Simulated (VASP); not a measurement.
The system is CsC2.

```
CELL_PARAMETERS angstrom
5.47411 0.00000 0.00000
0.00000 5.47411 0.00000
0.00000 0.00000 5.47411
ATOMIC_POSITIONS crystal
Cs 0.00000 0.00000 0.00000
Cs 0.50000 0.50000 0.50000
C 0.25000 0.25000 0.25000
C 0.25000 0.75000 0.75000
C 0.75000 0.75000 0.25000
C 0.75000 0.25000 0.75000
```

The cell was generated, and may not be a known phase.

```yaml
Program: VASP 6.6.1
Task: relaxation of cell and atoms
Functional: PBE
Potentials_or_basis: VASP PAW PBE potentials, release 64 (Cs_sv, C)
Cutoff: 600 eV
k_mesh: 4 × 4 × 4
Occupations: gaussian, width 0.1 eV
Spin: collinear spin
Starting_moments: "[0.0, 0.0, 1.0, 1.0, 1.0, 1.0] μB"
```

At the start: pressure 4.9 GPa; volume 27.34 Å³/atom.

Task: Where does the relaxation end?

Result: Over 5 steps the energy falls by 513.4 meV/atom and the volume is 55.34 Å³/atom (+102.4 %); space group Pn-3m (No. 224, to 0.1 Å) before and after; moment 10.00 μB per cell.

The path:
```
step  energy change (eV)  largest force (eV/Å)  pressure (GPa)  volume (Å³)
   1              0.0000                0.0000            4.86       164.04
   2             -0.5854                0.0000            4.91       184.51
   3             -2.6985                0.0000            2.11       255.99
   4             -2.4669                0.0000           -1.54       449.93
   5             -3.0804                0.0000           -0.03       332.02
```

Final structure:
```
Cs C
1.0
     6.92447    0.00000    0.00000
     0.00000    6.92447    0.00000
     0.00000    0.00000    6.92447
Cs C
2 4
Direct
  0.00000 0.00000 0.00000
  0.50000 0.50000 0.50000
  0.25000 0.25000 0.25000
  0.25000 0.75000 0.75000
  0.75000 0.75000 0.25000
  0.75000 0.25000 0.75000
```

Caveat: the volume moved by over 15 % at a fixed basis, so the end points are rough; the highest band isn't always empty, so the run may have too few bands.

Timing: the PBE cell relaxation behind this (6 atoms in its input) took 21 min on one MPI rank of Intel Xeon Platinum 8259CL (Skylake/Cascade Lake). Command: `mpirun -np 1 vasp_std > vasp.out`. The host was shared, so the time is rough.

A second look at the settings:

The output of the VASP run above holds a warning:

```
Your highest band is occupied at some k-points! Unless you are
performing a calculation for an insulator or semiconductor, without
unoccupied bands, you have included TOO FEW BANDS!! Please increase
the parameter NBANDS in file INCAR to ensure that the highest band
is unoccupied at all k-points. It is always recommended to include
a few unoccupied bands to accelerate the convergence of
molecular-dynamics runs (even for insulators or semiconductors),
since the presence of unoccupied bands improves wavefunction
prediction and helps to suppress 'band-crossings'.
```

With 23 bands the highest one wasn't always empty. A run without an empty band can't tell whether further states should be occupied, and if they should, its results are off.

So the calculation was run again with this line in the INCAR, all else as before:

```
NBANDS = 33
```

The warning no longer appears.

|  | first run | second run |
| --- | --- | --- |
| relaxed volume per atom (Å³) | 55.34 | 55.39 |
| relaxed length of the first cell vector (Å) | 6.924 | 6.927 |
| size of the cell's net moment (μB) | 10.00 | 10.00 |

Here the values hardly move, which could only be known by checking.

Both runs used VASP 6.6.1, the later one in a build with local bug fixes. The second took 7.8 min on one core of an Intel Xeon 6975P-C, on a shared host.
